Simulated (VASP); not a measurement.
# CdTe: zone-centre modes, functional by functional, part 2 of 3

How much do the zone-centre frequencies of CdTe depend on the functional? The starting structure is a measured crystal structure from the Crystallography Open Database.

VASP 6.6.1.

Results so far: LDA T2 149.2 cm⁻¹.

**3. Modes with LDA at the measured cell**

Level of this step: LDA; plane waves and PAW (Te, Cd) (VASP).

A relaxation of the atoms in the fixed cell, not shown, had nothing to move.

The input, INCAR:

```
SYSTEM = CdTe
PREC = Accurate
ENCUT = 450
EDIFF = 1E-08
NELM = 100
ISMEAR = 0
SIGMA = 0.03
LREAL = .FALSE.
ALGO = Normal
GGA = CA
NBANDS = 15
LORBIT = 11
LWAVE = .FALSE.
LCHARG = .FALSE.
KPAR = 2
IBRION = 8
LEPSILON = .TRUE.
ISIF = 2
```

The input, POSCAR:

```
CdTe
1.0
    0.0000000000      3.2400000000      3.2400000000
    3.2400000000      0.0000000000      3.2400000000
    3.2400000000      3.2400000000      0.0000000000
Te Cd
1 1
Direct
    0.7500000000      0.7500000000      0.7500000000
    0.0000000000      0.0000000000      0.0000000000
```

The input, KPOINTS:

```
Automatic mesh
0
Gamma
6 6 6
0 0 0
```

The projector-augmented-wave data sets are Te and Cd (LDA family, release 64).

On the command line:

```console
mpirun -np 2 vasp_std
```

The program printed:

```text
[... set-up lines as in an earlier step ...]
 entering main loop
       N       E                     dE             d eps       ncg     rms          rms(c)
DAV:   1     0.959121258774E+02    0.95912E+02   -0.79553E+03   496   0.933E+02
DAV:   2    -0.281081499689E+01   -0.98723E+02   -0.94770E+02   564   0.241E+02
DAV:   3    -0.624977952498E+01   -0.34390E+01   -0.34326E+01   578   0.479E+01
DAV:   4    -0.628156155670E+01   -0.31782E-01   -0.31781E-01   741   0.402E+00
[...]
DAV:  12    -0.603735395341E+01    0.90838E-06   -0.19233E-06   529   0.103E-02    0.158E-02
DAV:  13    -0.603735390303E+01    0.50380E-07   -0.46213E-07   578   0.295E-03    0.338E-03
DAV:  14    -0.603735389312E+01    0.99039E-08   -0.60520E-08   627   0.277E-03
   1 F= -.60373539E+01 E0= -.60373539E+01  d E =-.128554E-21
 Linear response reoptimize wavefunctions to high precision
DAV:   1    -0.603735389209E+01    0.10352E-08   -0.73055E-09   557   0.696E-04
DAV:   2    -0.603735389205E+01    0.33424E-10   -0.16811E-10   317   0.955E-05
 Linear response G [H, r] |phi>, progress :
  Direction:   1
[...]
RMM:  12    -0.497161482938E-01    0.26616E-08    0.52784E-09  1583   0.343E-06    0.184E-07
 first order change of Fermi-energy   0.47283E-03
 force on displaced ion       1 direction 1 :  -4.395   0.000   0.000
 Born effective charge ion    1 direction 1 :  -2.761   0.000   0.000
 Linear response progress:
  Degree of freedom:   2/  2
       N       E                     dE             d eps       ncg     rms          rms(c)
RMM:   1    -0.432896516455E+00   -0.43290E+00   -0.22616E-01  2283   0.328E+00
RMM:   2    -0.433001813138E+00   -0.10530E-03   -0.21259E-03  2102   0.348E-01    0.979E-02
RMM:   3    -0.432654438513E+00    0.34737E-03   -0.40845E-05  2270   0.455E-02    0.566E-02
RMM:   4    -0.432260386652E+00    0.39405E-03   -0.23902E-05  2049   0.293E-02    0.726E-03
[...]
RMM:  10    -0.432285543401E+00   -0.96261E-07   -0.17950E-09  2351   0.268E-05    0.241E-06
RMM:  11    -0.432285520574E+00    0.22826E-07    0.56543E-09  2390   0.983E-06    0.794E-07
RMM:  12    -0.432285514546E+00    0.60288E-08    0.15488E-09  1574   0.707E-06    0.410E-07
 first order change of Fermi-energy  -0.11106E-03
 force on displaced ion       2 direction 1 :  -4.440   0.000   0.000
 Born effective charge ion    2 direction 1 :   2.398   0.000   0.000
 Born effective charges drift removed
 Linear response finished
```

The job ended after 2.3 min (2 MPI ranks of AMD EPYC 7R43, shared host; peak memory 0.43 GiB).

OUTCAR, selected parts (step 3):

```text
  Total       -0.5361710     -0.5361710     -0.5361710      0.0000000      0.0000000     -0.0000000
  in kB      -12.6284169    -12.6284169    -12.6284169      0.0000000      0.0000000     -0.0000000
  external PRESSURE =     -12.6284169 kB  Pullay stress =       0.0000000 kB

 POSITION                                       TOTAL-FORCE (eV/Angst)
 -----------------------------------------------------------------------------------
      4.86000      4.86000      4.86000        -0.000000     -0.000000      0.000000
      0.00000      0.00000      0.00000         0.000000      0.000000     -0.000000
 -----------------------------------------------------------------------------------
    total drift:                                0.000000      0.000000      0.000000

 MACROSCOPIC STATIC DIELECTRIC TENSOR (including local field effects in DFT)
 ------------------------------------------------------
          22.321623     0.000000    -0.000000
[... 6 lines left out ...]
           4.010018     0.000000    -0.000000
           0.000000     4.010018     0.000000
          -0.000000     0.000000     4.010018
 ------------------------------------------------------

[... 1 part as in an earlier step ...]

[... 1 further part left out ...]
```

With LDA at the measured cell the mode is T2 141.8 cm⁻¹, -7.4 cm⁻¹ from LDA.

**4. Modes with PBEsol**

PBEsol restores the gradient expansion of exchange and is tuned for the cells of solids. The cell comes from a relaxation at this level, not shown (68.45 Å³).

Edit INCAR of step 3 so:

```diff
@@ -9,3 +9,3 @@
 ALGO = Normal
-GGA = CA
+GGA = PS
 NBANDS = 15
```

The input, POSCAR:

```
CdTe
1.0
    0.0000000000      3.2467769139      3.2467769139
    3.2467769139      0.0000000000      3.2467769139
    3.2467769139      3.2467769139      0.0000000000
Te Cd
1 1
Direct
    0.7500000000      0.7500000000      0.7500000000
    0.0000000000      0.0000000000      0.0000000000
```

KPOINTS is that of step 3.

Potentials, in the order of the species: Te and Cd (PBE family, release 64).

On the command line:

```console
mpirun -np 2 vasp_std
```

The program printed:

```text
[banner, memory and clock lines left out]
running    2 mpi-ranks, on    1 nodes
[...]
|                                                                             |
|               ----> ADVICE to this user running VASP <----                  |
|                                                                             |
|     You enforced a specific xc type in the INCAR file but a different       |
|     [... a line on the potential file left out ...]
|     I HOPE YOU KNOW WHAT YOU ARE DOING!                                     |
|                                                                             |

 LDA part: xc-table for (Slater+PW92), standard interpolation
 POSCAR, INCAR and KPOINTS ok, starting setup
[...]
entering main loop
       N       E                     dE             d eps       ncg     rms          rms(c)
DAV:   1     0.947187990169E+02    0.94719E+02   -0.78482E+03   480   0.927E+02
DAV:   2    -0.242927856247E+01   -0.97148E+02   -0.93743E+02   578   0.238E+02
[...]
RMM:  12    -0.488491255956E-01   -0.16956E-08   -0.59693E-10  1548   0.145E-06    0.962E-07
 first order change of Fermi-energy   0.43996E-03
 force on displaced ion       1 direction 1 :  -4.432  -0.000  -0.000
 Born effective charge ion    1 direction 1 :  -2.656   0.000   0.000
 Linear response progress:
  Degree of freedom:   2/  2
       N       E                     dE             d eps       ncg     rms          rms(c)
RMM:   1    -0.432489397026E+00   -0.43249E+00   -0.23171E-01  2284   0.330E+00
RMM:   2    -0.432610574238E+00   -0.12118E-03   -0.21129E-03  2103   0.345E-01    0.944E-02
RMM:   3    -0.432226545521E+00    0.38403E-03   -0.37521E-05  2266   0.436E-02    0.550E-02
RMM:   4    -0.431767240808E+00    0.45930E-03   -0.23930E-05  2028   0.299E-02    0.627E-03
[...]
RMM:  10    -0.431787170850E+00   -0.99408E-07    0.92133E-09  2404   0.340E-05    0.528E-06
RMM:  11    -0.431787151699E+00    0.19152E-07    0.21035E-08  2387   0.125E-05    0.251E-06
RMM:  12    -0.431787153480E+00   -0.17809E-08    0.23214E-09  2302   0.444E-06    0.806E-07
 first order change of Fermi-energy  -0.64627E-04
 force on displaced ion       2 direction 1 :  -4.458  -0.000  -0.000
 Born effective charge ion    2 direction 1 :   2.343   0.000   0.000
 Born effective charges drift removed
 Linear response finished
```

Run time: 2.6 min. Hardware: 2 MPI ranks; peak memory 0.48 GiB.

Parts of OUTCAR (step 4):

```text
  Total        0.0039609      0.0039609      0.0039609      0.0000000     -0.0000000      0.0000000
  in kB        0.0927068      0.0927068      0.0927068      0.0000000     -0.0000000      0.0000000
  external PRESSURE =       0.0927068 kB  Pullay stress =       0.0000000 kB

 POSITION                                       TOTAL-FORCE (eV/Angst)
 -----------------------------------------------------------------------------------
      4.87017      4.87017      4.87017         0.000000      0.000000      0.000000
      0.00000      0.00000      0.00000        -0.000000     -0.000000     -0.000000
 -----------------------------------------------------------------------------------
    total drift:                                0.000001      0.000001      0.000001

 MACROSCOPIC STATIC DIELECTRIC TENSOR (including local field effects in DFT)
 ------------------------------------------------------
          17.222059     0.000000     0.000000
[... 6 lines left out ...]
           3.720011     0.000000     0.000000
           0.000000     3.720011     0.000000
           0.000000     0.000000     3.720011
 ------------------------------------------------------

[... 1 part as in an earlier step ...]

[... 1 further part left out ...]
```

With PBEsol the mode is T2 142.2 cm⁻¹, -7.0 cm⁻¹ from LDA.

**5. Modes with PBE**

PBE, the usual starting point, adds the gradient of the density. The cell comes from a relaxation at this level, not shown (72.52 Å³).

Edit INCAR of step 4 so:

```diff
@@ -9,3 +9,3 @@
 ALGO = Normal
-GGA = PS
+GGA = PE
 NBANDS = 15
```

The input, POSCAR:

```
CdTe
1.0
    0.0000000000      3.3098846349      3.3098846349
    3.3098846349      0.0000000000      3.3098846349
    3.3098846349      3.3098846349      0.0000000000
Te Cd
1 1
Direct
    0.7500000000      0.7500000000      0.7500000000
    0.0000000000      0.0000000000      0.0000000000
```

KPOINTS is that of step 4.

On the command line:

```console
mpirun -np 2 vasp_std
```

The program printed:

```text
[banner, memory and clock lines left out]
running    2 mpi-ranks, on    1 nodes
[...]
LDA part: xc-table for (Slater+PW92), standard interpolation
 POSCAR, INCAR and KPOINTS ok, starting setup
[...]
entering main loop
       N       E                     dE             d eps       ncg     rms          rms(c)
DAV:   1     0.952806441773E+02    0.95281E+02   -0.77000E+03   480   0.923E+02
DAV:   2    -0.145499698853E+01   -0.96736E+02   -0.92410E+02   550   0.231E+02
DAV:   3    -0.500894867583E+01   -0.35540E+01   -0.35489E+01   585   0.480E+01
DAV:   4    -0.504319209008E+01   -0.34243E-01   -0.34242E-01   692   0.402E+00
[...]
DAV:  15    -0.480586858563E+01   -0.33971E-07   -0.53492E-08   627   0.194E-03    0.296E-03
DAV:  16    -0.480586871580E+01   -0.13017E-06   -0.16940E-08   503   0.672E-04    0.230E-04
DAV:  17    -0.480586870905E+01    0.67455E-08   -0.91818E-10   310   0.243E-04
   1 F= -.48058687E+01 E0= -.48058687E+01  d E =-.379133E-15
 Linear response reoptimize wavefunctions to high precision
[...]
RMM:  12    -0.491701294003E-01   -0.12620E-08   -0.10565E-10  1752   0.180E-06    0.111E-06
 first order change of Fermi-energy   0.44872E-03
 force on displaced ion       1 direction 1 :  -3.779  -0.000  -0.000
 Born effective charge ion    1 direction 1 :  -2.768   0.000   0.000
 Linear response progress:
  Degree of freedom:   2/  2
       N       E                     dE             d eps       ncg     rms          rms(c)
RMM:   1    -0.433943425212E+00   -0.43394E+00   -0.23786E-01  2313   0.329E+00
RMM:   2    -0.434151614910E+00   -0.20819E-03   -0.21222E-03  2104   0.345E-01    0.913E-02
RMM:   3    -0.433719880784E+00    0.43173E-03   -0.46760E-05  2266   0.504E-02    0.523E-02
RMM:   4    -0.433192729047E+00    0.52715E-03   -0.27322E-05  2258   0.329E-02    0.704E-03
[...]
RMM:   9    -0.433192268902E+00    0.31750E-06   -0.71534E-10  2380   0.887E-05    0.107E-05
RMM:  10    -0.433192295751E+00   -0.26848E-07   -0.21759E-09  2365   0.220E-05    0.732E-06
RMM:  11    -0.433192304632E+00   -0.88814E-08   -0.48517E-09  2365   0.106E-05    0.115E-06
 first order change of Fermi-energy  -0.71066E-04
 force on displaced ion       2 direction 1 :  -3.776   0.000   0.000
 Born effective charge ion    2 direction 1 :   2.477   0.000   0.000
 Born effective charges drift removed
 Linear response finished
```

The job ended after 2.7 min (2 MPI ranks; peak memory 0.5 GiB; 5.3 min of CPU time).

Parts of OUTCAR (step 5):

```text
  Total        0.0018240      0.0018240      0.0018240      0.0000000      0.0000000      0.0000000
  in kB        0.0402967      0.0402967      0.0402967      0.0000000      0.0000000      0.0000000
  external PRESSURE =       0.0402967 kB  Pullay stress =       0.0000000 kB

 POSITION                                       TOTAL-FORCE (eV/Angst)
 -----------------------------------------------------------------------------------
      4.96483      4.96483      4.96483        -0.000000     -0.000000     -0.000000
      0.00000      0.00000      0.00000         0.000000      0.000000      0.000000
 -----------------------------------------------------------------------------------
    total drift:                                0.000001      0.000001      0.000001

 MACROSCOPIC STATIC DIELECTRIC TENSOR (including local field effects in DFT)
 ------------------------------------------------------
          18.811579     0.000000     0.000000
[... 3 lines left out ...]

 MACROSCOPIC STATIC DIELECTRIC TENSOR IONIC CONTRIBUTION
 ------------------------------------------------------
           4.545426     0.000000     0.000000
           0.000000     4.545426     0.000000
           0.000000     0.000000     4.545426
 ------------------------------------------------------

[... 1 part as in an earlier step ...]

[... 1 further part left out ...]
```

With PBE the mode is T2 131.1 cm⁻¹, -18.1 cm⁻¹ from LDA.

**6. Modes with PBEsol + D3(BJ)**

D3 with Becke-Johnson damping keeps a finite attraction at short range. The cell comes from a relaxation at this level, not shown (66.02 Å³).

Edit INCAR of step 5 so:

```diff
@@ -9,3 +9,4 @@
 ALGO = Normal
-GGA = PE
+GGA = PS
+IVDW = 12
 NBANDS = 15
@@ -15,4 +16,6 @@
 KPAR = 2
-IBRION = 8
-LEPSILON = .TRUE.
+IBRION = 6
+NFREE = 2
+POTIM = 0.015
+NSW = 1
 ISIF = 2
```

The input, POSCAR:

```
CdTe
1.0
    0.0000000000      3.2078833395      3.2078833395
    3.2078833395      0.0000000000      3.2078833395
    3.2078833395      3.2078833395      0.0000000000
Te Cd
1 1
Direct
    0.7500000000      0.7500000000      0.7500000000
    0.0000000000      0.0000000000      0.0000000000
```

KPOINTS is that of step 5.

On the command line:

```console
mpirun -np 2 vasp_std
```

The program printed:

```text
[banner, memory and clock lines left out]
running    2 mpi-ranks, on    1 nodes
[...]
[... a notice as in an earlier step ...]

 LDA part: xc-table for (Slater+PW92), standard interpolation
 POSCAR, INCAR and KPOINTS ok, starting setup
[...]
entering main loop
       N       E                     dE             d eps       ncg     rms          rms(c)
DAV:   1     0.932663943823E+02    0.93266E+02   -0.78022E+03   480   0.935E+02
DAV:   2    -0.234424118653E+01   -0.95611E+02   -0.91705E+02   543   0.239E+02
DAV:   3    -0.569667537932E+01   -0.33524E+01   -0.33476E+01   592   0.473E+01
DAV:   4    -0.572723067767E+01   -0.30555E-01   -0.30554E-01   713   0.380E+00
[...]
DAV:  16    -0.546917560410E+01   -0.33968E-07   -0.23416E-09   289   0.302E-04    0.166E-03
DAV:  17    -0.546917562789E+01   -0.23784E-07   -0.25607E-09   352   0.403E-04    0.408E-04
DAV:  18    -0.546917563124E+01   -0.33472E-08   -0.32412E-10   282   0.108E-04
   1 F= -.61606931E+01 E0= -.61606931E+01  d E =-.813572E-14
[... from here on, the cycles between the ionic steps are left out ...]
   2 F= -.61601251E+01 E0= -.61601251E+01  d E =-.121886E-12
   3 F= -.61601252E+01 E0= -.61601252E+01  d E =-.121824E-12
   4 F= -.61601206E+01 E0= -.61601206E+01  d E =-.121666E-12
   5 F= -.61601206E+01 E0= -.61601206E+01  d E =-.121943E-12
 Finite differences progress:
  Degree of freedom:   2/  2
  Displacement:        2/  2
  Total:               4/  4
```

The job ended after 41 s (2 MPI ranks; peak memory 0.39 GiB; 81 s of CPU time).

OUTCAR, selected parts (step 6):

```text
 Edisp (eV)   -0.69152

 Edisp (eV)   -0.69152

  Total      -0.01109    -0.00897    -0.00897     0.00000     0.10616     0.00000
  in kB      -0.26923    -0.21764    -0.21764     0.00000     2.57614     0.00000
  external pressure =       -0.23 kB  Pullay stress =        0.00 kB

 POSITION                                       TOTAL-FORCE (eV/Angst)
 -----------------------------------------------------------------------------------
      4.81183      4.81183      4.81183        -0.075899      0.000000      0.000000
     -0.01500      0.00000      0.00000         0.075899      0.000000      0.000000
 -----------------------------------------------------------------------------------
    total drift:                                0.000425      0.000000      0.000000

  FREE ENERGIE OF THE ION-ELECTRON SYSTEM (eV)
  ---------------------------------------------------
  free  energy   TOTEN  =        -6.1601205790 eV

  energy  without entropy=       -6.1601205790  energy(sigma->0) =       -6.16012058

[... 1 part as in an earlier step ...]

[... 2 further parts left out ...]
[key lines of the parts left out:]
E-fermi :   2.6434
```

The last energy, forces and stress in OUTCAR belong to the last displaced cell, not to that of POSCAR.

With PBEsol + D3(BJ) the mode is T2 151.7 cm⁻¹, +2.5 cm⁻¹ from LDA.

**7. Modes with r2SCAN**

r2SCAN adds the kinetic-energy density, costs more than a GGA and is run with LASPH. The cell comes from a relaxation at this level, not shown (70.52 Å³).

Edit INCAR of step 6 so:

```diff
@@ -9,4 +9,4 @@
 ALGO = Normal
-GGA = PS
-IVDW = 12
+METAGGA = R2SCAN
+LASPH = .TRUE.
 NBANDS = 15
```

The input, POSCAR:

```
CdTe
1.0
    0.0000000000      3.2791795391      3.2791795391
    3.2791795391      0.0000000000      3.2791795391
    3.2791795391      3.2791795391      0.0000000000
Te Cd
1 1
Direct
    0.7500000000      0.7500000000      0.7500000000
    0.0000000000      0.0000000000      0.0000000000
```

KPOINTS is that of step 6.

On the command line:

```console
mpirun -np 2 vasp_std
```

The program printed:

```text
[banner, memory and clock lines left out]
running    2 mpi-ranks, on    1 nodes
[...]
[... a notice as in an earlier step ...]

 LDA part: xc-table for (None), standard interpolation
 POSCAR, INCAR and KPOINTS ok, starting setup
[...]
entering main loop
       N       E                     dE             d eps       ncg     rms          rms(c)
DAV:   1     0.515186783612E+02    0.51519E+02   -0.77554E+03   488   0.942E+02
DAV:   2    -0.475924286793E+02   -0.99111E+02   -0.93948E+02   592   0.241E+02
DAV:   3    -0.511929608271E+02   -0.36005E+01   -0.35964E+01   557   0.487E+01
DAV:   4    -0.512208529251E+02   -0.27892E-01   -0.27891E-01   722   0.393E+00
[...]
DAV:  17    -0.466404549188E+02   -0.71551E-07   -0.79945E-09   303   0.842E-04    0.417E-04
DAV:  18    -0.466404549068E+02    0.12031E-07   -0.18975E-09   282   0.545E-04    0.724E-05
DAV:  19    -0.466404549071E+02   -0.36903E-09   -0.32983E-10   268   0.120E-04
   1 F= -.46640455E+02 E0= -.46640455E+02  d E =-.108164E-18
[... from here on, the cycles between the ionic steps are left out ...]
   2 F= -.46639992E+02 E0= -.46639992E+02  d E =-.315099E-17
   3 F= -.46639992E+02 E0= -.46639992E+02  d E =-.314705E-17
   4 F= -.46639994E+02 E0= -.46639994E+02  d E =-.319794E-17
   5 F= -.46639993E+02 E0= -.46639993E+02  d E =-.313706E-17
 Finite differences progress:
  Degree of freedom:   2/  2
  Displacement:        2/  2
  Total:               4/  4
```

Wall time 3.3 min (2 MPI ranks); peak memory 0.4 GiB.

OUTCAR, selected parts (step 7):

```text
  Total        0.0030223      0.0044344      0.0044344      0.0000000      0.0805057      0.0000000
  in kB        0.0686626      0.1007441      0.1007441      0.0000000      1.8289915      0.0000000
  external PRESSURE =       0.0900503 kB  Pullay stress =       0.0000000 kB

 POSITION                                       TOTAL-FORCE (eV/Angst)
 -----------------------------------------------------------------------------------
      4.91877      4.91877      4.91877        -0.061719      0.000000      0.000000
     -0.01500      0.00000      0.00000         0.061719     -0.000000     -0.000000
 -----------------------------------------------------------------------------------
    total drift:                               -0.000419      0.000001      0.000001

  FREE ENERGIE OF THE ION-ELECTRON SYSTEM (eV)
  ---------------------------------------------------
  free  energy   TOTEN  =       -46.6399931672 eV

  energy  without entropy=      -46.6399931672  energy(sigma->0) =      -46.63999317

[... 1 part as in an earlier step ...]

[... 2 further parts left out ...]
[key lines of the parts left out:]
E-fermi :   1.9620
```

With r2SCAN the mode is T2 137.3 cm⁻¹, -11.9 cm⁻¹ from LDA.

**Going back: too coarse a k mesh for the dielectric tensor**

The dielectric tensor of the phonon run in step 3 comes from a 6×6×6 mesh. It converges far more slowly with the k mesh than the energy does, because the transitions with the least energy weigh most and often lie in a small part of the zone. VASP doesn't warn of that, so only denser meshes can show it.

The rerun has a denser mesh (without the modes, to save time). Changes to INCAR:

```diff
-KPAR = 2
-IBRION = 8
```

KPOINTS:

```
Automatic mesh
0
Gamma
36 36 36
0 0 0
```

VASP rounds the bands to 16 for these ranks. The runs of the test:

| run | k mesh | ε∞ xx | wall time |
| --- | --- | --- | --- |
| first run | 6×6×6 | 22.322 | 2.3 min |
| the same again | 6×6×6 | 22.321 | 63 s (on 32 ranks) |
| test | 9×9×9 | 12.674 | 37 s (on 32 ranks) |
| test | 12×12×12 | 10.528 | 65 s (on 32 ranks) |
| test | 18×18×18 | 9.572 | 3 min (on 32 ranks) |
| test | 24×24×24 | 9.397 | 6.5 min (on 32 ranks) |
| rerun | 36×36×36 | 9.340 | 47 min |

The last two rows agree within 0.057 in ε∞, so these results are converged in this setting to about that. The first run was on 2 MPI ranks of AMD EPYC 7R43 (Zen 3), shared host. The new runs used another build of VASP 6.6.1, and the rerun was on 8 MPI ranks of AMD EPYC (Zen 3) in a virtual machine, shared host.

The same test was made on these other runs of the study:

| run | quantity | first | rerun | wall time, on various hosts |
| --- | --- | --- | --- | --- |
| PBEsol phonon run (step 4), rerun on 36×36×36 | ε∞ xx | 17.222 | 9.018 | 2.6 min (2 ranks) → 29 min (8 ranks) |
| PBE phonon run (step 5), rerun on 36×36×36 | ε∞ xx | 18.812 | 9.009 | 2.7 min (2 ranks) → 32 min (8 ranks) |

ε∞ xx goes from 22.322 to 9.340 (-58.2 %). These values supersede the first ones. Other numbers and conclusions that rest on the first run may be off too.

(Continued in part 3 of 3.)

[Lines on the potential files, build, host, timing and source positions are cut from VASP's logs without a mark.]

[Logs are printed without paths, hosts, clocks, repeated set-up lines and the standing remarks that a program may print on its own settings, such as how far it seeks lower states.]

[Hosts, paths, dates, database ids (printed as entryN), source tags and the programs' standing remarks are cut or masked in the printed files.]
